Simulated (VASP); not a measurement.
# GaSb2 in VASP: a series of runs

The runs below take GaSb2 through single point, relaxation of cell and atoms, with PBE.

Everything below comes from runs of VASP 6.6.1. Logs are shortened: lines on timing, memory, paths and dates and some standing lists are left out, and cuts for length are marked.

## (1) The cell of the first run

The cell holds a slab with vacuum, 6 atoms: a = 3.281 Å, b = 3.281 Å, c = 22.522 Å, α = 90.00°, β = 90.00°, γ = 120.00°.

The cell was generated, and may not be a known phase.

## (2) Single point, PBE

Contents of INCAR:

```
SYSTEM = GaSb2
ALGO = Normal ; EDIFF = 1E-6
ENCUT = 520 ; GGA = PE
ISIF = 2 ; ISMEAR = 0
LASPH = .True. ; LCHARG = .True.
LELF = .True. ; LREAL = .False.
LVHAR = .True. ; LWAVE = .False.
NBANDS = 32 ; NELM = 100
PREC = Accurate ; SIGMA = 0.1
```

Contents of KPOINTS:

```
k-points
0
Gamma
  6 6 1
  0 0 0
```

Contents of POSCAR:

```
GaSb2
1.0
    3.2810659900      0.0000000000      0.0000000000
   -1.6405329900      2.8414865000      0.0000000000
    0.0000000000      0.0000000000     22.5216969200
Ga Sb
2 4
Direct
    0.0000000000      0.0000000000      0.0000000000
    0.0000000000      0.0000000000      0.5000000000
    0.3333333300      0.6666666700      0.9363430100
    0.3333333300      0.6666666700      0.5636569900
    0.6666666700      0.3333333300      0.0636569900
    0.6666666700      0.3333333300      0.4363430100
```

Potentials or basis: VASP PAW PBE potentials, release 64 (Ga_d, Sb).

Command:

```sh
$ cat potpaw_PBE.64/Ga_d/POTCAR potpaw_PBE.64/Sb/POTCAR > POTCAR
$ mpirun -np 1 vasp_std > vasp.out
```

OUTCAR:

```text
SYSTEM = GaSb2
   EDIFF = 1E-6
   ENCUT = 520
   GGA = PE
   ISIF = 2
   ISMEAR = 0
   LASPH = .True.
   LREAL = .False.
   NELM = 100
   PREC = Accurate

 ion  position               nearest neighbor table
   1  0.000  0.000  0.000-   3 2.38   5 2.38   3 2.38   5 2.38   5 2.38   3 2.38
   2  0.000  0.000  0.500-   4 2.38   6 2.38   4 2.38   6 2.38   6 2.38   4 2.38
   3  0.333  0.667  0.936-   1 2.38   1 2.38   1 2.38   5 3.44   5 3.44   5 3.44
   4  0.333  0.667  0.564-   2 2.38   2 2.38   2 2.38   6 3.44   6 3.44   6 3.44
   5  0.667  0.333  0.064-   1 2.38   1 2.38   1 2.38   3 3.44   3 3.44   3 3.44
   6  0.667  0.333  0.436-   2 2.38   2 2.38   2 2.38   4 3.44   4 3.44   4 3.44

  LATTYP: Found a hexagonal cell.
 ALAT       =     3.2810659900
 C/A-ratio  =     6.8641401876

  Lattice vectors:

 A1 = (   3.2810659900,   0.0000000000,   0.0000000000)
 A2 = (  -1.6405329900,   2.8414865000,   0.0000000000)
 A3 = (   0.0000000000,   0.0000000000,  22.5216969200)

Analysis of symmetry for initial positions (statically):
=====================================================================
 Subroutine PRICEL returns:
 Original cell was already a primitive cell.

 Routine SETGRP: Setting up the symmetry group for a
 hexagonal supercell.

 Subroutine GETGRP returns: Found 24 space group operations
 (whereof 12 operations were pure point group operations)
 out of a pool of 24 trial point group operations.

The static configuration has the point symmetry D_3d.
 The point group associated with its full space group is D_6h.

Analysis of symmetry for dynamics (positions and initial velocities):
=====================================================================
 Subroutine PRICEL returns:
 Original cell was already a primitive cell.

 Routine SETGRP: Setting up the symmetry group for a
 hexagonal supercell.

 Subroutine GETGRP returns: Found 24 space group operations
 (whereof 12 operations were pure point group operations)
 out of a pool of 24 trial point group operations.

The dynamic configuration has the point symmetry D_3d.
 The point group associated with its full space group is D_6h.

 Subroutine INISYM returns: Found 24 space group operations
 (whereof 12 operations are pure point group operations),
 and found     1 'primitive' translations

----------------------------------------------------------------------------------------

                                     Primitive cell

  volume of cell :     209.9721

  direct lattice vectors                    reciprocal lattice vectors
     3.281065990  0.000000000  0.000000000     0.304778997  0.175964235  0.000000000
    -1.640532990  2.841486500  0.000000000     0.000000000  0.351928471  0.000000000
     0.000000000  0.000000000 22.521696920     0.000000000  0.000000000  0.044401628

  length of vectors
     3.281065990  3.281065989 22.521696920     0.351928471  0.351928471  0.044401628

  position of ions in fractional coordinates (direct lattice)
     0.000000000  0.000000000  0.000000000
     0.000000000  0.000000000  0.500000000
     0.333333330  0.666666670  0.936343010
     0.333333330  0.666666670  0.563656990
     0.666666670  0.333333330  0.063656990
     0.666666670  0.333333330  0.436343010

  ion indices of the primitive-cell ions
   primitive index   ion index
                 1           1
                 2           2
                 3           3
                 4           4
                 5           5
                 6           6

----------------------------------------------------------------------------------------

 KPOINTS: k-points

Automatic generation of k-mesh.
 Grid dimensions read from file:
 generate k-points for:    6    6    1

 Generating k-lattice:

  Cartesian coordinates                     Fractional coordinates (reciprocal lattice)
     0.050796499  0.029327373  0.000000000     0.166666667  0.000000000  0.000000000
     0.000000000  0.058654745  0.000000000     0.000000000  0.166666667  0.000000000
     0.000000000  0.000000000  0.044401628     0.000000000  0.000000000  1.000000000

  Length of vectors
     0.058654745  0.058654745  0.044401628

  Shift w.r.t. Gamma in fractional coordinates (k-lattice)
     0.000000000  0.000000000  0.000000000

 Subroutine IBZKPT returns following result:
 ===========================================

 Found      7 irreducible k-points:

 Following reciprocal coordinates:
            Coordinates               Weight
  0.000000  0.000000  0.000000      1.000000
  0.166667  0.000000  0.000000      6.000000
  0.333333  0.000000  0.000000      6.000000
  0.500000  0.000000  0.000000      3.000000
  0.166667  0.166667  0.000000      6.000000
  0.333333  0.166667  0.000000     12.000000
  0.333333  0.333333  0.000000      2.000000
   k-points           NKPTS =      7   k-points in BZ     NKDIM =      7   number of bands    NBANDS=     32
   number of dos      NEDOS =    301   number of ions     NIONS =      6
   total plane-waves  NPLWV =  96768
   dimension x,y,z NGX =    24 NGY =   24 NGZ =  168
   dimension x,y,z NGXF=    48 NGYF=   48 NGZF=  336
   ions per type =               2   4
   NGX,Y,Z   is equivalent  to a cutoff of  12.16, 12.16, 12.40 a.u.
   NGXF,Y,Z  is equivalent  to a cutoff of  24.32, 24.32, 24.80 a.u.
 SYSTEM =  GaSb2
   PREC   = accura    normal or accurate (medium, high low for compatibility)
   ISTART =      0    job   : 0-new  1-cont  2-samecut
   ICHARG =      2    charge: 1-file 2-atom 10-const
   ISPIN  =      1    spin polarized calculation?
   LNONCOLLINEAR =      F non collinear calculations
   LSORBIT =      F    spin-orbit coupling
   LASPH  =      T    aspherical Exc in radial PAW
   ENCUT  =  520.0 eV  38.22 Ry    6.18 a.u.   6.10  6.10 41.88*2*pi/ulx,y,z
   NELM   =    100;   NELMIN=  2; NELMDL= -5     # of ELM steps
   EDIFF  = 0.1E-05   stopping-criterion for ELM
   LREAL  =      F    real-space projection
   EDIFFG = 0.1E-04   stopping-criterion for IOM
   NSW    =      0    number of steps for IOM
   IBRION =     -1    ionic relax: 0-MD 1-quasi-New 2-CG
   NFREE  =      0    steps in history (QN), initial steepest desc. (CG)
   ISIF   =      2    stress and relaxation
   ISYM   =      2    0-nonsym 1-usesym 2-fastsym
   POTIM  = 0.5000    time-step for ionic-motion
   TEBEG  =    0.0;   TEEND  =   0.0 temperature during run
   PSTRESS=    0.0 pullay stress
   NELECT =      46.0000    total number of electrons
   NUPDOWN=      -1.0000    fix difference up-down
   EMIN   =  10.00;   EMAX   =-10.00  energy-range for DOS
   EFERMI =   0.00;   METHOD = LEGACY
   ISMEAR =     0;   SIGMA  =   0.10  broadening in eV -4-tet -1-fermi 0-gaus
   EFERMI_NEDOS =   21; number of points for ismear=-14 and -15
   IALGO  =     38    algorithm
   IMIX   =      4    mixing-type and parameters
     AMIX     =   0.40;   BMIX     =  1.00
     AMIX_MAG =   1.60;   BMIX_MAG =  1.00
  volume/ion in A,a.u.               =      35.00       236.16
  Fermi-wavevector in a.u.,A,eV,Ry     =   0.986901  1.864972 13.251713  0.973973
  Thomas-Fermi vector in A             =   2.118316
   LORBIT       =      0    0 simple, 1 ext, 2 COOP (PROOUT), +10 PAW based schemes
   GGA     = PE    functional components
   LHFCALC =     F    Hartree Fock is set to
   AEXX    =    0.0000 exact exchange contribution
   IVDW    =     0    specifies the selected vdW correction
   LEPSILON=     F    determine dielectric tensor
   LRPA    =     F    only Hartree local field effects (RPA)
 non-spin polarized calculation
 Gauss-broadening in eV      SIGMA  =   0.10
  energy-cutoff  :      520.00
  volume of cell :      209.97
 maximum number of plane-waves:      5688
   NGX = 13   NGY = 13   NGZ = 83

 number of electron      46.0000038 magnetization

 Free energy of the ion-electron system (eV)
  ---------------------------------------------------
  ext. energy  EPLUGINS =         0.00000000
  ---------------------------------------------------
  free energy    TOTEN  =       -11.56984951 eV

  energy without entropy =      -11.53555965  energy(sigma->0) =      -11.55270458

 E-fermi :   3.7295     XC(G=0):  -7.1263

 val. band max:        3.6799281514   @ k =   0.3333   0.0000   0.0000
 cond. band min:       3.7548104267   @ k =   0.1667   0.1667   0.0000
 fundamental gap:      0.0748822753
 Fermi energy:         3.7295227891

 k-point     1 :       0.0000    0.0000    0.0000
  band No.  band energies     occupation
      1     -12.7635      2.00000
      2     -12.7635      2.00000
      3     -12.7635      2.00000
      4     -12.7635      2.00000
      5     -12.7387      2.00000
      6     -12.7387      2.00000
[... 24 lines left out ...]
     31      10.2692      0.00000
     32      10.3579      0.00000

 k-point     2 :       0.1667    0.0000    0.0000
  band No.  band energies     occupation
      1     -12.8442      2.00000
      2     -12.8442      2.00000
      3     -12.7429      2.00000
      4     -12.7429      2.00000
      5     -12.6691      2.00000
      6     -12.6691      2.00000
[... 24 lines left out ...]
     31       8.4820      0.00000
     32       9.8122      0.00000

 k-point     3 :       0.3333    0.0000    0.0000
  band No.  band energies     occupation
      1     -12.9957      2.00000
      2     -12.9957      2.00000
      3     -12.7237      2.00000
      4     -12.7237      2.00000
      5     -12.6915      2.00000
      6     -12.6915      2.00000
[... 24 lines left out ...]
     31       8.9516      0.00000
     32       9.5551      0.00000

 k-point     4 :       0.5000    0.0000    0.0000
  band No.  band energies     occupation
      1     -13.0636      2.00000
      2     -13.0636      2.00000
      3     -12.7235      2.00000
      4     -12.7235      2.00000
      5     -12.7125      2.00000
      6     -12.7125      2.00000
[... 24 lines left out ...]
     31       8.0460      0.00000
     32       8.0787      0.00000

 k-point     5 :       0.1667    0.1667    0.0000
  band No.  band energies     occupation
      1     -12.9257      2.00000
      2     -12.9257      2.00000
      3     -12.7640      2.00000
      4     -12.7640      2.00000
      5     -12.6587      2.00000
      6     -12.6587      2.00000
[... 24 lines left out ...]
     31       9.2156      0.00000
     32       9.4437      0.00000

 k-point     6 :       0.3333    0.1667    0.0000
  band No.  band energies     occupation
      1     -13.0024      2.00000
      2     -13.0024      2.00000
      3     -12.7837      2.00000
      4     -12.7837      2.00000
      5     -12.6804      2.00000
      6     -12.6804      2.00000
[... 24 lines left out ...]
     31       9.5295      0.00000
     32       9.5321      0.00000

 k-point     7 :       0.3333    0.3333    0.0000
  band No.  band energies     occupation
      1     -12.9090      2.00000
      2     -12.9090      2.00000
      3     -12.9090      2.00000
      4     -12.9090      2.00000
      5     -12.6252      2.00000
      6     -12.6252      2.00000
[... 24 lines left out ...]
     31       9.7516      0.00000
     32       9.7516      0.00000

------------------------ aborting loop because EDIFF is reached ----------------------------------------

  FORCE on cell =-STRESS in cart. coord.  units (eV):
  Direction    XX          YY          ZZ          XY          YZ          ZX
  --------------------------------------------------------------------------------------
  -------------------------------------------------------------------------------------
  Total       40.5380103     40.5380103     46.6319431      0.0000001      0.0000000     -0.0000000
  in kB      309.3223771    309.3223774    355.8216937      0.0000005      0.0000000     -0.0000000
  external PRESSURE =     324.8221494 kB  Pullay stress =       0.0000000 kB

 VOLUME and BASIS-vectors are now :
 -----------------------------------------------------------------------------
  energy-cutoff  :      520.00
  volume of cell :      209.97
      direct lattice vectors                 reciprocal lattice vectors
     3.281065990  0.000000000  0.000000000     0.304778997  0.175964235  0.000000000
    -1.640532990  2.841486500  0.000000000     0.000000000  0.351928471  0.000000000
     0.000000000  0.000000000 22.521696920     0.000000000  0.000000000  0.044401628

 POSITION                                       TOTAL-FORCE (eV/Angst)
 -----------------------------------------------------------------------------------
      0.00000      0.00000      0.00000         0.000000      0.000000      0.000000
      0.00000      0.00000     11.26085         0.000000      0.000000      0.000000
     -0.00000      1.89432     21.08803         0.000000     -0.000000     -8.133955
     -0.00000      1.89432     12.69451         0.000000      0.000000      8.133955
      1.64053      0.94716      1.43366        -0.000000      0.000000      8.133955
      1.64053      0.94716      9.82719        -0.000000      0.000000     -8.133955
 -----------------------------------------------------------------------------------
    total drift:                               -0.000000     -0.000000      0.000000

  FREE ENERGIE OF THE ION-ELECTRON SYSTEM (eV)
  ---------------------------------------------------
  free  energy   TOTEN  =       -11.5698495142 eV

  energy  without entropy=      -11.5355596465  energy(sigma->0) =      -11.55270458
```

Run time: 34 s. Hardware: 1 thread of AMD EPYC 9R45 (Zen 5), shared host; peak memory 0.27 GiB.

Results:

| Quantity | Value |
| --- | --- |
| Free energy | -11.5698 eV |
| Largest force | 8.134 eV/Å |
| Band gap on the k mesh | zero (bands 23 and 24 overlap by 4.15 eV) |

Forces on the atoms (eV/Å):
```
Ga   0.000  0.000  0.000
Ga   0.000  0.000  0.000
Sb   0.000  0.000 -8.134
Sb   0.000  0.000  8.134
Sb   0.000  0.000  8.134
Sb   0.000  0.000 -8.134
```

Levels at points of the mesh, in eV from the Fermi level:
```
           k point  band 22  band 23  band 24  band 25  band 26  band 27
(0.00, 0.00, 0.00)     2.01     3.23     3.30     3.30     3.30     3.30
(0.50, 0.00, 0.00)    -2.18    -0.51    -0.51     1.58     1.58     1.94
```

Caveat: the k points lie up to 0.37 Å⁻¹ apart, too coarse for converged energies and pressures of a metal; there is no dipole correction, which matters where the two faces differ; spin-orbit coupling is left out, which moves the levels of the heavy elements.

## (3) Single point, PBE

This run uses another cell than the first one.

Contents of INCAR:

```
SYSTEM = GaSb2
  PREC = Accurate
  ENCUT = 520
  EDIFF = 1E-7
  ISMEAR = 0
  SIGMA = 0.1
  LREAL = .FALSE.
  LASPH = .TRUE.
  NELM = 60
  ALGO = Normal
  ISIF = 2
  LWAVE = .FALSE.
  LCHARG = .FALSE.
  GGA = PE
  NBANDS = 32
```

Contents of KPOINTS:

```
Automatic mesh
0
G
  6 6 1
  0 0 0
```

Contents of POSCAR:

```
GaSb2
1.0
    3.3963126321     -0.0000000030      0.0000000000
   -1.6981563135      2.9412930201      0.0000000000
    0.0000000000      0.0000000000     23.9862245385
Ga Sb
2 4
Direct
    0.0000000000      0.0000000000      0.0000000000
    0.0000000000      0.0000000000      0.5000000000
    0.3333333333      0.6666666667      0.9095082644
    0.3333333333      0.6666666667      0.5904917356
    0.6666666667      0.3333333333      0.0904917356
    0.6666666667      0.3333333333      0.4095082644
```

Potentials or basis: VASP PAW PBE potentials, release 64 (Ga_d, Sb).

Command:

```sh
$ cat potpaw_PBE.64/Ga_d/POTCAR potpaw_PBE.64/Sb/POTCAR > POTCAR
$ mpirun -np 1 vasp_std > vasp.out
```

It took 46 s on 1 thread of AMD EPYC 9R45 (Zen 5), shared host; peak memory 0.36 GiB.

It converged, with:

```yaml
Free_energy: -21.1645 eV
Pressure: -0.1 GPa
Largest_force: 0.008 eV/Å
Band_gap_on_the_k_mesh: zero (bands 23 and 24 overlap by 5.12 eV)
```

Forces in eV/Å, atoms in the order of the input:
```
Ga   0.000  0.000  0.000
Ga   0.000  0.000  0.000
Sb   0.000  0.000 -0.008
Sb   0.000  0.000  0.008
Sb   0.000  0.000  0.008
Sb   0.000  0.000 -0.008
```

Stress tensor (GPa, compression positive):
```
-0.10  0.00  0.00
 0.00 -0.10  0.00
 0.00  0.00  0.03
```

Levels at points of the mesh, in eV from the Fermi level:
| k point | band 20 | band 21 | band 22 | band 23 | band 24 | band 25 |
| --- | --- | --- | --- | --- | --- | --- |
| (0.00, 0.00, 0.00) | 0.86 | 2.91 | 3.79 | 3.79 | 3.79 | 3.79 |
| (0.50, 0.00, 0.00) | -2.67 | -2.36 | -2.36 | 0.48 | 0.49 | 0.63 |

Caveat: spin-orbit coupling is left out, which moves the levels of the heavy elements.

## (4) Relaxation of cell and atoms, PBE

Contents of INCAR:

```
SYSTEM = GaSb2
PREC = Accurate
ENCUT = 600
EDIFF = 1E-6
ISMEAR = 0
SIGMA = 0.1
LREAL = .FALSE.
LASPH = .TRUE.
NELM = 100
ALGO = Normal
ISIF = 3
LWAVE = .FALSE.
LCHARG = .FALSE.
GGA = PE
IBRION = 2
NSW = 90
EDIFFG = -0.04
```

KPOINTS is that of step 3.

Contents of POSCAR:

```
GaSb2
1.0
    3.2810659900      0.0000000000      0.0000000000
   -1.6405329900      2.8414865000      0.0000000000
    0.0000000000      0.0000000000     22.5216969200
Ga Sb
2 4
Direct
    0.0000000000      0.0000000000      0.0000000000
    0.0000000000      0.0000000000      0.5000000000
    0.3333333300      0.6666666700      0.9363430100
    0.3333333300      0.6666666700      0.5636569900
    0.6666666700      0.3333333300      0.0636569900
    0.6666666700      0.3333333300      0.4363430100
```

Command:

```sh
$ cat potpaw_PBE.64/Ga_d/POTCAR potpaw_PBE.64/Sb/POTCAR > POTCAR
$ mpirun -np 1 vasp_std > vasp.out
```

It took 5.8 min on 1 thread of AMD EPYC 9R45 (Zen 5), shared host; peak memory 0.38 GiB.

It converged, with:

- Free energy: -21.1005 eV
- Relaxed cell: a = 3.400 Å, b = 3.400 Å, c = 28.286 Å, α = 90.00°, β = 90.00°, γ = 120.00°
- Space group after relaxing (to 0.1 Å): P6_3/mmc (No. 194)
- Energy gained by relaxing: 1588.4 meV/atom
- Ionic steps: 11
- Largest force after relaxing: 0.006 eV/Å

Forces on the atoms (eV/Å):
```
Ga   0.000  0.000  0.000
Ga   0.000  0.000  0.000
Sb   0.000  0.000  0.006
Sb   0.000  0.000 -0.006
Sb   0.000  0.000 -0.006
Sb   0.000  0.000  0.006
```

The path:
```csv
step,energy change (eV),largest force (eV/Å),pressure (GPa),volume (Å³)
1,0.0000,8.1333,32.46,209.97
2,-3.2851,0.9755,-4.06,507.30
3,-8.7057,0.0726,-1.97,316.61
4,-8.7716,0.2325,-1.37,309.28
5,-8.8040,0.4244,-0.46,299.65
6,-9.0192,0.3984,-0.32,295.32
7,-9.5241,0.1457,0.38,280.56
8,-9.5138,0.0038,0.63,278.29
9,-9.5251,0.1068,0.44,279.95
10,-9.5237,0.1260,-0.38,286.81
11,-9.5305,0.0061,0.04,283.14
```

Final structure:
```xyz
6
Lattice="3.3998 0.0000 0.0000 -1.6999 2.9443 0.0000 0.0000 0.0000 28.2860" Properties=species:S:1:pos:R:3 pbc="T T T"
Ga    0.0000    0.0000    0.0000
Ga    0.0000    0.0000   14.1430
Sb    0.0000    1.9629   26.1316
Sb    0.0000    1.9629   16.2974
Sb    1.6999    0.9814    2.1544
Sb    1.6999    0.9814   11.9886
```

Levels at points of the mesh, in eV from the Fermi level:
```csv
k point,band 20,band 21,band 22,band 23,band 24,band 25
"(0.00, 0.00, 0.00)",0.83,3.02,3.72,3.72,3.72,4.03
"(0.50, 0.00, 0.00)",-2.69,-2.34,-2.34,0.49,0.49,0.56
```

Caveat: the k points lie up to 0.36 Å⁻¹ apart in the final cell; the volume moved by over 15 % at a fixed basis, so the end points are rough; the highest band isn't always empty, so the run may have too few bands; there is no dipole correction, which matters where the two faces differ; the relaxation moved the vacuum too, so the length across it says nothing of the material; spin-orbit coupling is left out, which moves the levels of the heavy elements.

(Continued in part 2 of 2.)

The gap in the log of VASP goes by the Fermi energy; the results here count the filled bands.

A second look at the settings:

There is a warning in the output of one of the VASP runs behind these results (GaSb2, PBE, 6×6×1 mesh):

```
Your highest band is occupied at some k-points! Unless you are
performing a calculation for an insulator or semiconductor, without
unoccupied bands, you have included TOO FEW BANDS!! Please increase
the parameter NBANDS in file INCAR to ensure that the highest band
is unoccupied at all k-points. It is always recommended to include
a few unoccupied bands to accelerate the convergence of
molecular-dynamics runs (even for insulators or semiconductors),
since the presence of unoccupied bands improves wavefunction
prediction and helps to suppress 'band-crossings'.
```

With 27 bands the highest one wasn't always empty. A run without an empty band can't tell whether further states should be occupied, and if they should, its results are off.

So the calculation was run again with this line in the INCAR, all else as before:

```
NBANDS = 38
```

The warning no longer appears.

|  | first run | second run |
| --- | --- | --- |
| energy per atom, σ → 0 (eV) | -3.5152 | -3.5247 |
| relaxed volume per atom (Å³) | 47.19 | 47.08 |
| relaxed length of the first cell vector (Å) | 3.400 | 3.393 |
| relaxed length of the third cell vector (Å) | 28.286 | 28.335 |

With the change the energy per atom falls by 0.0095 eV. As far as this setting goes, the second run's values are the better ones. But the second run ends far from its input cell, whose plane waves it kept, so it should be relaxed again from there. The other settings and the input cell are as before, and weren't tested.

Both runs used VASP 6.6.1, the later one in a build with local bug fixes that don't change this comparison. The second took 18 min on one core of an Intel Xeon Platinum 8259CL, on a shared host.
